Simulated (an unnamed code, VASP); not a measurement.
Sb5Mo in VASP and in the unnamed code

Contents of INCAR:

```
SYSTEM = Sb5Mo
PREC     = Accurate       ! precision mode
ENCUT    = 600            ! plane-wave cutoff, eV
EDIFF    = 1E-7           ! SCF threshold, eV
ISMEAR   = 0              ! smearing method
SIGMA    = 0.1            ! smearing width, eV
LREAL    = .False.        ! projectors in reciprocal space
LASPH    = .True.         ! aspherical terms in the spheres
NELM     = 100            ! most SCF steps
ALGO     = Normal         ! electronic algorithm
ISIF     = 3              ! what is computed and relaxed
LWAVE    = .False.        ! write WAVECAR
LCHARG   = .False.        ! write CHGCAR
GGA      = PE             ! functional
IBRION   = 2              ! ionic algorithm
NSW      = 90             ! ionic steps
EDIFFG   = -0.04          ! ionic threshold
```

Contents of KPOINTS:

```
regular mesh
0
Gamma
  6 6 1
  0 0 0
```

File POSCAR:

```
Sb5Mo
1.0
    3.3464274100      0.0000000000      0.0000000000
   -1.6732137100      2.8980911500      0.0000000000
    0.0000000000      0.0000000000     16.2661161800
Sb Mo
5 1
Direct
    0.6666666700      0.3333333300      0.8353336500
    0.0000000000      0.0000000000      0.6676422400
    0.6666666700      0.3333333300      0.5000000000
    0.0000000000      0.0000000000      0.3323577600
    0.6666666700      0.3333333300      0.1646663500
    0.0000000000      0.0000000000      0.0000000000
```

Input for the unnamed code:

```yaml
crystal:
  lattice:
    - [3.34642741, 0.0, 0.0]
    - [-1.67321371, 2.89809115, 0.0]
    - [0.0, 0.0, 16.26611618]
  atoms:
    - { symbol: Sb, position: [0.66666667, 0.33333333, 0.83533365] }
    - { symbol: Sb, position: [0.0, 0.0, 0.66764224] }
    - { symbol: Sb, position: [0.66666667, 0.33333333, 0.5] }
    - { symbol: Sb, position: [0.0, 0.0, 0.33235776] }
    - { symbol: Sb, position: [0.66666667, 0.33333333, 0.16466635] }
    - { symbol: Mo, position: [0.0, 0.0, 0.0] }
basis:
  ecutwfc: 420
kpoints:
  mp_grid: { grid: [6, 6, 1] }
hamiltonian:
  xc: pbe
scf:
  occupations: { method: gaussian, width: 0.1 }
  lower_state_search: "off"
output:
  forces: true
  stress: true
  eigenvalues: true
relax:
  adjacent_minimum: "off"
  f_tol: 0.04
  max_steps: 70
  cell: { stress_tol: 0.4 }
```

Change from the starting cell: species swapped into the MgCd5 type (P-6m2, No. 187).

Alike in both runs: task relaxation of cell and atoms; functional PBE; k mesh 6 × 6 × 1; occupations gaussian, width 0.1 eV; no spin polarisation.

|  | VASP | unnamed code |
| --- | --- | --- |
| version | VASP 6.6.1 | unnamed code |
| potentials or method | VASP PAW PBE potentials, release 64 (Sb, Mo_sv), cutoff 600 eV | scalar-relativistic, plane waves, PAW |
| valence electrons in the cell | 39 | 89 |

The unnamed code gave:

* gap on the k mesh at the Fermi level, each at its own relaxed structure (eV): none
* relaxed volume (Å³/atom): 25.33
* relaxed length of the cell vector where the two differ most in proportion (Å): 15.501

**Question.** Which values does VASP return?

**Answer.** gap on the k mesh at the Fermi level, each at its own relaxed structure (eV): none; relaxed volume (Å³/atom): 25.36; relaxed length of the cell vector where the two differ most in proportion (Å): 15.560.

A gap of «none» marks a metal or a gap that the smearing closes. VASP's potentials hold 39 valence electrons a cell and the unnamed code's 89, so a difference there can come from the potentials and not from the codes.

The k mesh is coarse, so the values compare programs but aren't converged. Spin-orbit coupling is off throughout.

Time and hardware:

|  | VASP | unnamed code |
| --- | --- | --- |
| wall time | not given | 28 s |
| run on | 1 core | 1 thread |
| processor | Intel Xeon Platinum 8259CL (Skylake/Cascade Lake) | Intel Xeon Platinum 8488C (Sapphire Rapids) |
| launch command | `mpirun -np 1 vasp_std > vasp.out` | `dft run input.yaml --threads 1 --pin off --max-ram 2560MiB --backend cpu --events-out ev --progress --plain --runs-dir out` |

Each run was timed once on a host shared with other jobs, which can slow it. The unnamed code's time covers its whole relaxation, of 8 steps. The unnamed code was a development build. These times show the scale of the cost.

A closer look at the VASP input:

There is a warning in the output of the VASP run above:

```
Your highest band is occupied at some k-points! Unless you are
performing a calculation for an insulator or semiconductor, without
unoccupied bands, you have included TOO FEW BANDS!! Please increase
the parameter NBANDS in file INCAR to ensure that the highest band
is unoccupied at all k-points. It is always recommended to include
a few unoccupied bands to accelerate the convergence of
molecular-dynamics runs (even for insulators or semiconductors),
since the presence of unoccupied bands improves wavefunction
prediction and helps to suppress 'band-crossings'.
```

With 23 bands the highest one wasn't always empty. A run without an empty band can't tell whether further states should be occupied, and if they should, its results are off.

The run was repeated with this line in the INCAR, all else as before:

```
NBANDS = 33
```

The warning no longer appears.

|  | first run | second run |
| --- | --- | --- |
| relaxed volume per atom (Å³) | 25.36 | 25.48 |
| relaxed length of the third cell vector (Å) | 15.560 | 15.604 |

Here the values hardly move, which could only be known by checking.

Both runs used VASP 6.6.1, the later one in a build with local bug fixes.
